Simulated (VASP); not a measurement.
# Co3Ni5BRu15 in VASP: notebook, part 2 of 2

VASP 6.6.1. Earlier steps stand in the parts before.

**4. Single point, PBE**

File INCAR:

```
SYSTEM = Co3Ni5BRu15
PREC     = Accurate       ! precision mode
ENCUT    = 420            ! plane-wave cutoff, eV
EDIFF    = 1E-6           ! SCF threshold, eV
ISMEAR   = -1             ! smearing method
SIGMA    = 0.2887         ! smearing width, eV
LREAL    = Auto         
LASPH    = .True.         ! aspherical terms in the spheres
NELM     = 120            ! most SCF steps
ALGO     = Normal         ! electronic algorithm
ISIF     = 2              ! what is computed and relaxed
LWAVE    = .False.        ! write WAVECAR
LCHARG   = .False.        ! write CHGCAR
GGA      = PE             ! functional
ISYM     = -1           
NBANDS   = 163            ! bands
GGA_COMPAT= .False.
```

File KPOINTS:

```
explicit points
1
Reciprocal
  0.25000000   0.25000000   0.25000000 1
```

File POSCAR:

```
Co3Ni5BRu15
1.0
    6.6433420000      0.4249620000      0.2441070000
    0.4249620000      7.1034400000     -0.0231330000
    0.2441070000     -0.0231330000      6.5337520000
Ru Ni Co B
15 5 3 1
Direct
    0.4071424677      0.3717022042      0.0537060881
    0.6271195588      0.3135475247      0.3518355182
    0.8649305511      0.6520261856      0.2369993106
    0.7140547245      0.2650327630      0.8295272374
    0.6733371624     -0.0194044527      0.1838214554
    0.2557651906      0.1251981019      0.3338819922
    0.8190186843      0.8521639500      0.7602259643
    0.0489363666      0.1795157851      0.8163534565
    0.8900745729      0.0880566199      0.4677640933
    1.0441631538      0.3323961533      0.1032634519
    0.9741857649      0.5274570791      0.8750981213
    0.5796890011      0.6476383971      1.0011798238
    0.6349992478      0.5806687492      0.6384891635
    0.4767481663      0.0248795762      0.5935430323
    0.3068985024      0.3546398096      0.6628111704
    0.2868058698      0.7875887539      0.7605608493
   -0.0307397789      0.3709810332      0.5366909701
    1.0522274318      0.9541094278      0.1331754452
    0.1971520816      0.6814055305      0.0872971228
    0.0929632097      0.8178813726      0.4904287888
    0.3757968175      1.0227583226     -0.0004432622
    0.2837425912      0.4819094588      0.3650518812
    0.4456369539      0.7591341899      0.3694696327
    0.7384045718      0.8165797920      0.4959772295
```

Launch:

```sh
cat potpaw_PBE.64/Ru_pv/POTCAR potpaw_PBE.64/Ni/POTCAR potpaw_PBE.64/Co/POTCAR potpaw_PBE.64/B/POTCAR > POTCAR
mpirun -np 1 vasp_std > vasp.out
```

Wall time 11 min (1 thread of Intel Xeon 8259CL, shared host); peak memory 0.36 GiB.

It converged, with:

```yaml
Free_energy: -181.9919 eV
Pressure: 23.5 GPa
Largest_force: 10.780 eV/Å
```

Forces on the atoms (eV/Å):
```
Ru   0.537 -1.412 -1.418
Ru  -0.143  1.683 -0.113
Ru  -0.983 -0.274  2.047
Ru  -3.702 -0.706 -0.550
Ru  -0.103 -0.087 -0.411
Ru   0.485 -0.333  0.890
Ru   1.288  2.162  4.714
Ru   3.432 -7.208 -2.618
Ru  -1.408 -1.015 -0.421
Ru  -0.341 -2.716 10.427
Ru  -1.479  5.838 -6.101
Ru   0.129  1.315  0.998
Ru  -0.651 -0.722 -1.439
Ru   1.436  0.184  2.170
Ru   2.449  0.394  1.579
Ni  -0.051 -0.549  0.195
Ni  -0.314  3.671 -2.358
Ni  -1.671  1.721 -0.603
Ni   1.949 -1.362  0.013
Ni   1.051 -2.457 -1.455
Co   0.393 -0.805 -1.766
Co  -1.436  2.918  0.240
Co   0.125 -0.439 -0.748
B   -0.991  0.198 -3.272
```

Stress tensor (GPa, compression positive):
```
17.77 -5.91  5.03
-5.91 23.96 -0.03
 5.03 -0.03 28.84
```

Levels at points of the mesh, in eV from the Fermi level:
```csv
k point,band 141,band 142,band 143,band 144,band 145,band 146,band 147,band 148,band 149,band 150
"(0.25, 0.25, 0.25)",-0.26,-0.25,-0.18,-0.11,-0.03,0.04,0.05,0.16,0.22,0.25
```

Caveat: the highest band isn't always empty, so the run may have too few bands; the atoms stand as in a frame of molecular dynamics; so wide a smearing shifts energies and pressures. Spin polarisation is off, so any magnetic state and its effect on volume and gap are missing.

**5. Single point, PBE**

File INCAR:

```
SYSTEM = Co3Ni5BRu15
PREC     = Accurate       ! precision mode
ENCUT    = 420            ! plane-wave cutoff, eV
EDIFF    = 1E-6           ! SCF threshold, eV
ISMEAR   = -1             ! smearing method
SIGMA    = 0.2077         ! smearing width, eV
LREAL    = Auto         
LASPH    = .TRUE.         ! aspherical terms in the spheres
NELM     = 120            ! most SCF steps
ALGO     = Normal         ! electronic algorithm
ISIF     = 2              ! what is computed and relaxed
LWAVE    = .FALSE.        ! write WAVECAR
LCHARG   = .FALSE.        ! write CHGCAR
GGA      = PE             ! functional
NBANDS   = 163            ! bands
ISYM     = -1           
GGA_COMPAT= .FALSE.
```

KPOINTS is that of step 4.

File POSCAR:

```
Co3Ni5BRu15
1.0
    6.6433420000      0.4249620000      0.2441070000
    0.4249620000      7.1034400000     -0.0231330000
    0.2441070000     -0.0231330000      6.5337520000
Ru Ni Co B
15 5 3 1
Direct
    0.4088060102      0.3703723418      0.0087203210
    0.6231039186      0.3233739163      0.3391993728
    0.8798791258      0.6543576866      0.2692585520
    0.6930647771      0.2662219762      0.8567858941
    0.6446275378      0.9545545624      0.2247554876
    0.2702952294      0.1242499206      0.3240417322
    0.8385852897      0.8701662129      0.7585425672
    0.0312870492      0.1983976038      0.8211767364
    0.8966557463      0.0930292489      0.4602216462
    0.0523858188      0.3272016974      0.1614406870
    0.9655408876      0.5384733241      0.8604217323
    0.6080067831      0.6566725555     -0.0041984920
    0.6497583695      0.5639932564      0.6307817147
    0.4894840742      0.0162330414      0.6051340838
    0.3283529677      0.3553857712      0.6667547041
    0.2840110308      0.7630915299      0.7367739877
    0.9493147022      0.4175694176      0.5062887709
    0.0066498531      0.9688036071      0.1376487902
    0.2340167386      0.6685653152      0.0877890372
    0.0961521094      0.8011405974      0.4507914262
    0.3842105851     -0.0076553009      0.9778207708
    0.2871734912      0.4777872261      0.3348772026
    0.4318642150      0.7249067515      0.3579516318
    0.7051726920      0.8261020868      0.4712836712
```

Potentials or basis: VASP PAW PBE potentials, release 64 (Ru_pv, Ni, Co, B).

Launch:

```sh
cat potpaw_PBE.64/Ru_pv/POTCAR potpaw_PBE.64/Ni/POTCAR potpaw_PBE.64/Co/POTCAR potpaw_PBE.64/B/POTCAR > POTCAR
mpirun -np 1 vasp_std > vasp.out
```

OUTCAR:

```text
SYSTEM = Co3Ni5BRu15
   PREC = Accurate
   ENCUT = 420
   EDIFF = 1E-6
   ISMEAR = -1
   LREAL = Auto
   LASPH = .TRUE.
   NELM = 120
   ISIF = 2
   GGA = PE
   ISYM = -1

 ion  position               nearest neighbor table
   1  0.409  0.370  0.009-   4 2.12  22 2.32  19 2.33  15 2.34  10 2.56  12 2.56   2 2.68  21 2.72
                             6 2.88   8 3.24  13 3.25  11 3.26
   2  0.623  0.323  0.339-  22 2.37   9 2.47  13 2.59  17 2.66   1 2.68   5 2.71  15 2.79   6 2.90
                            14 2.98  23 2.98  10 3.01   3 3.09   4 3.17  12 3.27
   3  0.880  0.654  0.269-  24 2.00  20 2.28  17 2.32   5 2.52  10 2.54  19 2.58  18 2.61  12 2.64
                            11 2.79  13 2.84  22 2.91  23 2.98   2 3.09
   4  0.693  0.266  0.857-   1 2.12   8 2.24  13 2.59  11 2.81  15 2.81  12 2.89   7 2.92  14 2.93
                             9 3.02  17 3.04  21 3.07   2 3.17  10 3.29   5 3.30
   5  0.645  0.955  0.225-  24 1.90  23 2.42  21 2.45  18 2.45   3 2.52   9 2.63  14 2.64  12 2.64
                             6 2.67   2 2.71   7 3.25   4 3.30
   6  0.270  0.124  0.324-  10 2.25  21 2.48  14 2.50  22 2.53  18 2.56   9 2.62   5 2.67  20 2.80
                            15 2.85   1 2.88   2 2.90  23 2.93  17 2.98
   7  0.839  0.870  0.759-  24 2.17  11 2.52  20 2.55   9 2.56  14 2.69  12 2.71  13 2.80   8 2.84
                            18 2.91   4 2.92  16 2.96   5 3.25
   8  0.031  0.198  0.821-   4 2.24  11 2.41  10 2.42  15 2.54  17 2.64  18 2.65   9 2.72   7 2.84
                            21 2.87   1 3.24
   9  0.897  0.093  0.460-  18 2.32  20 2.32  17 2.40  24 2.41   2 2.47   7 2.56   6 2.62   5 2.63
                             8 2.72  10 2.80  14 2.92   4 3.02
  10  0.052  0.327  0.161-   6 2.25  22 2.35  17 2.37   8 2.42   3 2.54  11 2.54   1 2.56  18 2.61
                             9 2.80  19 2.87   2 3.01  21 3.21   4 3.29
  11  0.966  0.538  0.860-   8 2.41  17 2.48   7 2.52  12 2.52  10 2.54  19 2.66  13 2.66   3 2.79
                            15 2.81   4 2.81  16 2.88   1 3.26
  12  0.608  0.657  0.996-  13 2.46  19 2.51  11 2.52   1 2.56  23 2.58   5 2.64   3 2.64  21 2.66
                             7 2.71  16 2.87   4 2.89   2 3.27
  13  0.650  0.564  0.631-  24 2.20  17 2.23  12 2.46  23 2.57   2 2.59   4 2.59  11 2.66  16 2.70
[... 8 lines left out ...]
                            15 2.79   6 2.98  20 3.03   4 3.04
[... 144 lines left out ...]
 non-spin polarized calculation
  energy-cutoff  :      420.00
  volume of cell :      306.72
 maximum number of plane-waves:      6002
 NGX is ok and might be reduce to    48
   NGX = 23   NGY = 23   NGZ = 21

 number of electron     290.0000013 magnetization

 Free energy of the ion-electron system (eV)
  ---------------------------------------------------
  ext. energy  EPLUGINS =         0.00000000
  ---------------------------------------------------
  free energy    TOTEN  =      -180.64354815 eV

  energy without entropy =     -175.88649942  energy(sigma->0) =     -178.26502379

 E-fermi :  11.4149     XC(G=0): -13.5482

 val. band max:       11.3849166048   @ k =   0.2500   0.2500   0.2500
 cond. band min:      11.4357112123   @ k =   0.2500   0.2500   0.2500
 fundamental gap:      0.0507946075
 Fermi energy:        11.4148685925

 k-point     1 :       0.2500    0.2500    0.2500
  band No.  band energies     occupation
      1     -33.5287      2.00000
      2     -32.6274      2.00000
      3     -32.3669      2.00000
      4     -32.2282      2.00000
      5     -32.1673      2.00000
      6     -32.0859      2.00000
[... 149 lines left out ...]
    156      12.0065      0.10950
    157      12.0355      0.09593
 [bands above 157 left out]

------------------------ aborting loop because EDIFF is reached ----------------------------------------

  FORCE on cell =-STRESS in cart. coord.  units (eV):
  Direction    XX          YY          ZZ          XY          YZ          ZX
  --------------------------------------------------------------------------------------
  -------------------------------------------------------------------------------------
  Total       41.8722134     32.7199522     42.7200476    -18.2696648      2.9596152      0.0780231
  in kB      218.7229962    170.9153973    223.1517285    -95.4331165     15.4597967      0.4075600
  external PRESSURE =     204.2633740 kB  Pullay stress =       0.0000000 kB

 VOLUME and BASIS-vectors are now :
 -----------------------------------------------------------------------------
  energy-cutoff  :      420.00
  volume of cell :      306.72
      direct lattice vectors                 reciprocal lattice vectors
     6.643342000  0.424962000  0.244107000     0.151315808 -0.009070956 -0.005685414
     0.424962000  7.103440000 -0.023133000    -0.009070956  0.141322264  0.000839256
     0.244107000 -0.023133000  6.533752000    -0.005685414  0.000839256  0.153266800

 POSITION                                       TOTAL-FORCE (eV/Angst)
 -----------------------------------------------------------------------------------
      2.87536      2.80444      0.14820        -3.266792      0.057559      2.669834
      4.35972      2.55402      2.36087         0.415009      0.277865     -0.434242
      6.18914      5.01588      1.95892        -0.290903     -1.294360     -2.574044
      4.92655      2.16580      5.76105         1.405340     -2.908629     -2.342899
      4.74299      7.04936      1.60377        -0.425695      3.124304     -4.039588
      1.92757      0.98997      2.18031         1.771384     -2.069957      1.436150
[... 16 lines left out ...]
      3.26446      5.32458      2.42742         1.794588      1.184626      0.727805
      5.15081      6.15694      3.23228         0.923698     -1.263484      2.788437
 -----------------------------------------------------------------------------------
    total drift:                                0.004271      0.000348      0.001262

  FREE ENERGIE OF THE ION-ELECTRON SYSTEM (eV)
  ---------------------------------------------------
  free  energy   TOTEN  =      -180.6435481543 eV

  energy  without entropy=     -175.8864994233  energy(sigma->0) =     -178.26502379
```

OSZICAR:

```text
N       E                     dE             d eps       ncg     rms          rms(c)
DAV:   1     0.381068002309E+04    0.38107E+04   -0.13515E+05   334   0.189E+03
DAV:   2     0.224256472136E+03   -0.35864E+04   -0.35086E+04   326   0.610E+02
DAV:   3    -0.139870942251E+03   -0.36413E+03   -0.32898E+03   329   0.201E+02
[... 32 lines left out ...]
DAV:  36    -0.180643542903E+03   -0.19190E-05   -0.21139E-05   172   0.593E-03    0.563E-03
DAV:  37    -0.180643544658E+03   -0.17551E-05   -0.17555E-05   172   0.664E-03    0.256E-03
DAV:  38    -0.180643546032E+03   -0.13737E-05   -0.14366E-05   172   0.269E-03    0.933E-04
DAV:  39    -0.180643547188E+03   -0.11562E-05   -0.11822E-05   172   0.187E-03    0.973E-04
DAV:  40    -0.180643548154E+03   -0.96608E-06   -0.98883E-06   172   0.141E-03
   1 F= -.18064355E+03 E0= -.17826502E+03  d E =-.475705E+01
```

Wall time 9.3 min (1 thread of Intel Xeon 8259CL, shared host); peak memory 0.36 GiB.

Results:

| Item | Value |
| --- | --- |
| Free energy | -180.6435 eV |
| Pressure | 20.4 GPa |
| Largest force | 5.540 eV/Å |

Forces on the atoms (eV/Å):
```
Ru  -3.267  0.058  2.670
Ru   0.415  0.278 -0.434
Ru  -0.291 -1.294 -2.574
Ru   1.405 -2.909 -2.343
Ru  -0.426  3.124 -4.040
Ru   1.771 -2.070  1.436
Ru   0.414  0.425  1.164
Ru   3.657 -3.976 -1.232
Ru  -1.051  0.775  1.618
Ru  -3.624  0.396 -2.567
Ru   1.293  1.963  0.347
Ru  -0.814  1.247  1.547
Ru  -1.844  1.903  0.032
Ru  -0.768  0.951  2.165
Ru  -0.440  0.338 -1.856
Ni  -0.148 -0.433  0.436
Ni   2.338 -1.391  1.382
Ni   1.114 -0.500 -2.506
Ni  -1.690  2.669 -1.842
Ni   0.776 -0.235  0.678
Co  -0.303 -0.622 -0.760
Co  -1.238 -0.618  3.162
Co   1.795  1.185  0.728
B    0.924 -1.263  2.788
```

Stress tensor (GPa, compression positive):
```
21.87 -9.54  0.04
-9.54 17.09  1.55
 0.04  1.55 22.32
```

Caveat: the atoms stand as in a frame of molecular dynamics. Spin polarisation is off, so any magnetic state and its effect on volume and gap are missing.

**6. Single point, PBE**

File INCAR:

```
SYSTEM = Co3Ni5BRu15
PREC = Accurate
ENCUT = 420
EDIFF = 1E-6
ISMEAR = -1
SIGMA = 0.2077
LREAL = Auto
LASPH = .TRUE.
NELM = 120
ALGO = Normal
ISIF = 2
LWAVE = .FALSE.
LCHARG = .FALSE.
GGA = PE
NBANDS = 163
ISYM = -1
GGA_COMPAT = .FALSE.
```

KPOINTS is that of step 5.

File POSCAR:

```
Co3Ni5BRu15
1.0
    6.6433420000      0.4249620000      0.2441070000
    0.4249620000      7.1034400000     -0.0231330000
    0.2441070000     -0.0231330000      6.5337520000
Ru Ni Co B
15 5 3 1
Direct
    0.4068145788      0.3807639517     -0.0009241358
    0.6092201265      0.3670360737      0.3329931635
    0.8863448368      0.6536351232      0.2669240526
    0.6992222417      0.2299190623      0.8691543043
    0.6432480823      0.9471286653      0.2363566245
    0.2927359270      0.1209054376      0.3537010613
    0.8613320554      0.8821963384      0.7803203525
    0.0664750321      0.1650629135      0.8075850414
    0.8734662089      0.1215871472      0.4649613973
    0.0450092515      0.3210782204      0.1772833479
    0.9524754595      0.5497931369      0.8529562245
    0.6180167656      0.6561145853     -0.0053071068
    0.6582496885      0.5499686487      0.6300696855
    0.4666852694      0.0501042371      0.6268511447
    0.3448963727      0.3381635003      0.6748794747
    0.3087795555      0.7433461614      0.7243951983
    0.9557758394      0.4281811063      0.4959240174
    0.0350905580      0.9517045747      0.0982361943
    0.2623130303      0.6685546879      0.0430200333
    0.0930698494      0.7870315047      0.4344106416
    0.3640769681      0.0079100626      0.9897778867
    0.2634541530      0.4763302619      0.3280352461
    0.4618134452      0.7047924639      0.3286277271
    0.7011064212      0.8129923706      0.5045222052
```

Potentials or basis: VASP PAW PBE potentials, release 64 (Ru_pv, Ni, Co, B).

Launch:

```sh
cat potpaw_PBE.64/Ru_pv/POTCAR potpaw_PBE.64/Ni/POTCAR potpaw_PBE.64/Co/POTCAR potpaw_PBE.64/B/POTCAR > POTCAR
mpirun -np 1 vasp_std > vasp.out
```

It took 8.6 min on 1 thread of Intel Xeon 8259CL, shared host; peak memory 0.36 GiB.

Results (log left out):

| Item | Value |
| --- | --- |
| Free energy | -178.6291 eV |
| Pressure | 22.8 GPa |
| Largest force | 8.846 eV/Å |

Forces on the atoms (eV/Å):
```
Ru  -1.582 -1.661  3.408
Ru   1.222 -1.543 -1.778
Ru  -1.548 -0.166 -3.333
Ru   2.246 -1.428 -1.138
Ru   0.716  3.589 -2.261
Ru  -2.062 -0.689 -2.710
Ru  -0.800 -0.353 -0.861
Ru   0.096 -0.126  0.005
Ru  -0.136 -2.100  0.407
Ru  -2.931 -2.366 -6.043
Ru   2.797 -1.322  0.531
Ru  -0.035  1.469  0.959
Ru  -2.538  2.146  1.198
Ru   4.777 -7.133  2.133
Ru  -2.275  6.239 -2.908
Ni  -0.346  0.644 -1.385
Ni   2.974 -1.482  3.999
Ni  -0.746  0.174  1.083
Ni  -3.273  2.929  1.387
Ni   2.162  2.427  2.039
Co   1.100 -0.809 -0.281
Co   0.016  0.609  2.787
Co  -0.464  0.466  2.017
B    0.629  0.488  0.744
```

Stress tensor (GPa, compression positive):
```
21.99 -5.91  2.45
-5.91 22.44  4.61
 2.45  4.61 24.12
```

Levels at points of the mesh, in eV from the Fermi level:
```tsv
k point	band 143	band 144	band 145	band 146	band 147	band 148
(0.25, 0.25, 0.25)	-0.14	-0.11	-0.06	0.04	0.07	0.13
```

Caveat: the atoms stand as in a frame of molecular dynamics.

**7. The runs side by side**

```tsv
cell	smearing	pressure (GPa)	largest force (eV/Å)
as given, atomic positions A	fermi-dirac 0.2887 eV	22.8	7.67
as given, atomic positions B	fermi-dirac 0.2887 eV	19.1	8.32
as given, atomic positions C	fermi-dirac 0.2887 eV	23.5	10.78
as given, atomic positions D	fermi-dirac 0.2077 eV	20.4	5.54
as given, atomic positions E	fermi-dirac 0.2077 eV	22.8	8.85
```

Alike in all rows: task single point; level PBE; potentials or basis VASP PAW PBE potentials, release 64 (Ru_pv, Ni, Co, B); no spin polarisation; k mesh 1 × 1 × 1, shifted; cutoff (eV) 420.

Caveats: the atoms stand as in a frame of molecular dynamics; the highest band isn't always empty, so the run may have too few bands (at least some runs); so wide a smearing shifts energies and pressures (at least some runs).

Absolute energies hang on the potentials; compare differences alone.

Checking the settings:

There is a warning in the output of some of the VASP runs behind these results:

```
Your highest band is occupied at some k-points! Unless you are
performing a calculation for an insulator or semiconductor, without
unoccupied bands, you have included TOO FEW BANDS!! Please increase
the parameter NBANDS in file INCAR to ensure that the highest band
is unoccupied at all k-points. It is always recommended to include
a few unoccupied bands to accelerate the convergence of
molecular-dynamics runs (even for insulators or semiconductors),
since the presence of unoccupied bands improves wavefunction
prediction and helps to suppress 'band-crossings'.
```

With so few bands the highest one wasn't always empty. A run without an empty band can't tell whether further states should be occupied, and if they should, its results are off.

Each run in the table below was done again with the change shown and all else as before. The warning no longer appears. No other runs are compared here.

| run | change | quantity | first run | second run |
| --- | --- | --- | --- | --- |
| step 4: Co3Ni5BRu15, PBE, 1×1×1 mesh | NBANDS 163 → 229 | energy per atom, σ → 0 (eV) | -7.3980 | -7.3964 |
| Co3Ni5BRu15, PBE, 1×1×1 mesh; its input isn't in this part, but step 7 uses its results | NBANDS 163 → 229 | pressure (GPa) | 19.12 | 19.22 |
| Co3Ni5BRu15, PBE, 1×1×1 mesh, LELF .TRUE., LVHAR .TRUE.; its input isn't in this part, but step 7 uses its results | NBANDS 163 → 229 | pressure (GPa) | 22.83 | 22.92 |

The values in the table hardly move, which could only be known by checking.

All runs used VASP 6.6.1, the later ones in a build with local bug fixes. The second runs took 204 s to 248 s each on one core of an Intel Xeon, on a shared host.
